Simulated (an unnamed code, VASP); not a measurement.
# WS2 in two plane-wave programs, part 3 of 3

Wanted: the spread between two codes on one cell, functional and k mesh. The cell is taken from a series of runs on this material, whose earlier steps may have relaxed, scaled, displaced or heated it; both programs get it as it stands.

VASP 6.6.1 and the unnamed code.

So far: VASP: zone-centre phonons, PBEsol, pair 1; the unnamed code: zone-centre phonons, PBEsol, pair 1; Side by side; VASP: zone-centre phonons, PBEsol, pair 2; the unnamed code: zone-centre phonons, PBEsol, pair 2; Differences.

### 8. The unnamed code: zone-centre phonons, PBEsol, pair 3

Level of this step: the unnamed code beside VASP: Kohn-Sham DFT, plane waves, PBEsol (unnamed code).

Second derivatives magnify differences that forces hide, and they need a tight electronic threshold.

The cell is taken from a series of runs on this material, whose earlier steps may have relaxed, scaled, displaced or heated it; both programs get it as it stands.

input.yaml

```yaml
crystal:
  lattice:
    - [3.082929771, 0.0, 0.0]
    - [-1.5414648855, 2.7243831631, 0.0]
    - [0.0, 0.0, 30.0]
  atoms:
    - { symbol: W, position: [0.3341460918, 0.6682921836, 0.3333333333] }
    - { symbol: S, position: [0.6662602874, 0.3325205749, 0.385948748] }
    - { symbol: S, position: [0.6662602874, 0.3325205749, 0.2807179187] }
  periodic: [true, true, false]
kpoints:
  mp_grid: { grid: [12, 12, 1] }
hamiltonian:
  xc: pbesol
  pseudopotentials: { kind: paw, paw: { folder: soft_1 }, xc_functional: pbe }
scf:
  occupations: { method: fixed }
output:
  eigenvalues: true
phonons:
  method: dfpt
```

The run is started by

```
$ dft run input.yaml --threads 4 --pin off --max-ram 16384MiB --backend cpu --events-out ev --progress --plain --runs-dir out
```

Numbers of over 12 decimals in the logs are rounded to 6 here.

The log of the run:

```text
[...]
Crystal: 3 atoms, lattice volume = 251.972 Å³
Basis set: ecut = 420 eV, 4885 PW (Γ), exchange–correlation on 48×48×432 points (8 copies of the dense FFT grid, shifted against one another)
Bands: 17, of which v1, the nominal top of the filled ones, is band 13 counted from 1 (12 counted from 0)
Symmetry: 4 space group operations
k-points: 43 of 144 (irreducible under 2 space group operations, time reversal used)
[...]
k-point 2: bands = [... 9 lower, -7.8952, -7.7147, -7.1535, -6.2465, -3.4123, -2.7438, -2.7217, -1.8442]
  k-point 42: bands = [... 9 lower, -9.4257, -9.0542, -7.6521, -6.3687, -3.1986, -2.3222, -1.8780, -0.3794]
[...]
ASR residual: 1.265e-4 → 0.000e0 eV/Å²; symmetrization residual: 6.741e-6 eV/Å²
  ASR residual per site (eV/Å²): 1.26e-4 8.13e-5 8.13e-5
  Γ frequencies (cm⁻¹): 0.00 0.00 0.00 295.65 299.06 356.46 361.33 417.98 442.46
[...]
[key lines of the parts left out:]
SCF converged after 11 iterations
Free energy (F): -12030.052529 eV
Fermi energy:    -5.692489 eV
```

Wall time 36 s (4 threads of Arm Neoverse V2, shared host); peak memory 1 GiB.

### 9. VASP: zone-centre phonons, PBEsol, pair 3

The same cell, functional and mesh now go to VASP, with its own data sets.

INCAR

```
SYSTEM = WS2
PREC = Accurate
ENCUT = 600
EDIFF = 1E-08
NELM = 120
ISMEAR = 0
SIGMA = 0.01
LREAL = .FALSE.
ALGO = Normal
GGA = PS
NBANDS = 15
LASPH = .TRUE.
LORBIT = 11
LWAVE = .FALSE.
LCHARG = .FALSE.
ISIF = 2
LDIPOL = .TRUE.
IDIPOL = 3
DIPOL = 0.5 0.5 0.333
LVHAR = .TRUE.
IBRION = 8
GGA_COMPAT = .FALSE.
EFERMI = MIDGAP
NELMDL = -8
KPAR = 2
```

POSCAR

```
WS2
1.0
    3.0829297710      0.0000000000      0.0000000000
   -1.5414648855      2.7243831631      0.0000000000
    0.0000000000      0.0000000000     30.0000000000
W S
1 2
Direct
    0.3341460918      0.6682921836      0.3333333333
    0.6662602874      0.3325205749      0.3859487480
    0.6662602874      0.3325205749      0.2807179187
```

KPOINTS

```
Automatic mesh
0
Gamma
12 12 1
0 0 0
```

Potentials, in the order of the species: W and S (PBE family, release 64).

The run is started by

```
$ mpirun -np 2 vasp_std
```

The log of the run:

```text
[... set-up lines as in an earlier step ...]
 entering main loop
       N       E                     dE             d eps       ncg     rms          rms(c)
DAV:   1     0.148293464601E+03    0.14829E+03   -0.61946E+03  1290   0.952E+02
DAV:   2    -0.761407229595E+01   -0.15591E+03   -0.14462E+03  2272   0.169E+02
DAV:   3    -0.262142125123E+02   -0.18600E+02   -0.18444E+02  1829   0.745E+01
DAV:   4    -0.265986016700E+02   -0.38439E+00   -0.38242E+00  1712   0.133E+01
[...]
DAV:  28    -0.252944864592E+02   -0.45407E-07    0.59952E-10  1401   0.531E-05    0.163E-05
DAV:  29    -0.252944864822E+02   -0.22936E-07    0.63891E-10  1184   0.351E-05    0.183E-05
DAV:  30    -0.252944864887E+02   -0.65559E-08    0.74305E-10  1345   0.191E-05
   1 F= -.25294486E+02 E0= -.25294486E+02  d E =0.000000E+00
 Linear response reoptimize wavefunctions to high precision
DAV:   1    -0.252944864903E+02   -0.16032E-08    0.77239E-10  1219   0.101E-05
DAV:   2    -0.252944864903E+02   -0.45475E-11    0.77836E-10  1366   0.478E-06
 Linear response DOF=           6
 Linear response progress:
[...]
RMM:  12    -0.919445842290E-01   -0.14079E-07    0.67099E-08  2549   0.497E-05    0.761E-06
RMM:  13    -0.919445583414E-01    0.25888E-07    0.63493E-08  2382   0.477E-05    0.251E-06
RMM:  14    -0.919445586215E-01   -0.28016E-09    0.60304E-08  2201   0.444E-05    0.131E-06
 first order change of Fermi-energy   0.36984E+00
 force on displaced ion       2 direction 2 :   0.000 -10.868   0.336
 Linear response progress:
  Degree of freedom:   6/  6
       N       E                     dE             d eps       ncg     rms          rms(c)
RMM:   1    -0.208871477069E+00   -0.20887E+00   -0.21233E-01  3704   0.257E+00
RMM:   2    -0.156184491550E+00    0.52687E-01   -0.20331E-02  2207   0.864E-01    0.417E-01
RMM:   3    -0.150962523454E+00    0.52220E-02   -0.15092E-02  2329   0.465E-01    0.312E-01
RMM:   4    -0.150043989518E+00    0.91853E-03   -0.12161E-03  2125   0.175E-01    0.182E-01
[...]
RMM:  24    -0.150783974164E+00   -0.39593E-07    0.57474E-08  2018   0.412E-05    0.385E-07
RMM:  25    -0.150784004343E+00   -0.30179E-07    0.63977E-08  2231   0.415E-05    0.130E-07
RMM:  26    -0.150784008559E+00   -0.42161E-08    0.62642E-08  1936   0.408E-05    0.691E-08
 first order change of Fermi-energy  -0.87518E-01
 force on displaced ion       2 direction 3 :  -0.000   0.341 -21.042
 Linear response finished
```

OUTCAR, selected parts (step 9):

```text
  Total        1.6288003      0.1930586     -0.0574153      0.0000000      0.0000000      0.0000000
  in kB       10.3567941      1.2275714     -0.3650773      0.0000000      0.0000000      0.0000000
  external PRESSURE =       3.7397627 kB  Pullay stress =       0.0000000 kB

 POSITION                                       TOTAL-FORCE (eV/Angst)
 -----------------------------------------------------------------------------------
      0.00000      1.82068     10.00000        -0.000000      0.002409      0.000000
      1.54146      0.90591     11.57846         0.000000     -0.001204     -0.015666
      1.54146      0.90591      8.42154         0.000000     -0.001204      0.015666
 -----------------------------------------------------------------------------------
    total drift:                                0.000000      0.000348     -0.000001

[... 1 part as in an earlier step ...]

[... 1 further part left out ...]
```

### 10. Side by side

What differs besides the data sets and the points named for the pairs above, as far as they apply: the data sets hold 26 valence electrons in the unnamed code (on its PAW soft_1 files) and 18 in VASP. Total energies have different zeros and are not compared.

Compared:

| quantity | unnamed code | VASP | difference |
| --- | --- | --- | --- |
| frequency 9 of the sorted lists (cm⁻¹) | 442.5 | 473.9 | -31.5 |

That frequency is where the two lists differ most. Here are all the zone-centre modes by rising frequency (cm⁻¹; imaginary ones negative). Three are rigid translations and should lie at zero:

| program | modes |
| --- | --- |
| unnamed code | 0.0, 0.0, 0.0, 295.6, 299.1, 356.5, 361.3, 418.0, 442.5 |
| VASP | -29.3, 0.0, 0.0, 297.8, 301.2, 358.8, 363.7, 423.2, 473.9 |

Not compared: the zone-centre modes one by one (VASP has an acoustic mode far from zero). Where the cell holds vacuum, a pressure given here is an average over it and none of the material.

### 11. Outcome

- difference in frequency 9 of the sorted lists (zone-centre phonons, PBEsol, pair 1): -32 cm⁻¹
- difference in frequency 9 of the sorted lists (zone-centre phonons, PBEsol, pair 2): -31 cm⁻¹
- difference in frequency 9 of the sorted lists (zone-centre phonons, PBEsol, pair 3): -31 cm⁻¹

**Reading.** The difference in frequency 9 of the sorted lists is -32 cm⁻¹ (zone-centre phonons, PBEsol, pair 1). The data sets hold unlike numbers of valence electrons (26 in the unnamed code and 18 in VASP), so part of the differences may come from the potentials. What causes the difference of the zone-centre phonons, PBEsol, pair 1 pair stays open here. What causes the difference of the zone-centre phonons, PBEsol, pair 2 pair stays open here. What causes the difference of the zone-centre phonons, PBEsol, pair 3 pair stays open here. 1 further pair of this series is not shown here. Such differences can come from data sets, numerical settings and the points named under the comparisons, not from the functional's error against experiment.

### Rerun: the dipole correction in a response run

Steps 2 and 5, named below, aren't in this part.

The input of VASP's phonon run in step 2 combines linear response (IBRION = 8) with the dipole correction (LDIPOL). VASP doesn't warn of that, but in this version the combination can spoil the modes that move atoms along the normal. The modes show it: a free slab can be moved in any direction at no cost, so three of them must be zero, yet only two lie within 10 cm⁻¹ of zero.

The rerun leaves the dipole correction out. Changes to INCAR:

```diff
-LDIPOL = .TRUE.
-IDIPOL = 3
-DIPOL = 0.5 0.5 0.333
-LVHAR = .TRUE.
-KPAR = 2
+KPAR = 8
```

KPAR shares the k points among the ranks. The runs of the test:

| run | LDIPOL |
| --- | --- |
| first run | on |
| rerun | off |
| finite displacements | on |

The modes in cm⁻¹, with imaginary ones negative and each column sorted, so that a row need not be the same vibration throughout:

| no. | first run | rerun | finite displacements |
| --- | --- | --- | --- |
| 1 | -29.5 | 0.0 | 0.0 |
| 2 | -0.1 | 0.0 | 0.0 |
| 3 | 0.0 | 0.0 | 0.0 |
| 4 | 298.2 | 298.2 | 298.2 |
| 5 | 302.5 | 302.4 | 302.4 |
| 6 | 359.2 | 359.2 | 359.2 |
| 7 | 365.9 | 365.9 | 365.9 |
| 8 | 424.4 | 423.8 | 423.8 |
| 9 | 476.4 | 447.2 | 447.1 |

Finite displacements (IBRION = 6) are an independent check, and do work with the dipole correction. Row by row, the rerun and that check differ by at most 0.1 cm⁻¹. The first run was on 2 MPI ranks of AMD EPYC 9R45 (Zen 5), shared host. The new runs used another build of VASP 6.6.1, on 8 MPI ranks of AMD EPYC (Zen 3) in a virtual machine, shared host.

Other runs of this study shared this setting, and were rerun too (modes are numbered from the lowest):

| run | quantity | first | rerun |
| --- | --- | --- | --- |
| PBEsol phonon run, first cell vector 3.114 Å (step 5) | mode 1 (cm⁻¹) | -29.3 | 0.0 |
|  | mode 9 (cm⁻¹) | 473.9 | 444.8 |
| PBEsol phonon run, first cell vector 3.083 Å (step 9) | mode 1 (cm⁻¹) | -29.3 | 0.0 |
|  | mode 9 (cm⁻¹) | 473.9 | 444.9 |

Row by row, the first run and the rerun differ most at no. 1 (-29.5 against 0.0 cm⁻¹) and no. 9 (476.4 against 447.2 cm⁻¹). These values supersede the first ones. Other numbers and conclusions above still rest on the first settings, and may be off too.

[Lines on the potential files, build, host, timing and source positions are cut from VASP's logs without a mark.]

[Logs are printed without paths, hosts, clocks, repeated set-up lines and the standing remarks that a program may print on its own settings, such as how far it seeks lower states.]

[Hosts, paths, dates, database ids (printed as entryN), source tags and the programs' standing remarks are cut or masked in the printed files.]

[VASP runs that did not converge can be left out without a line of their own.]
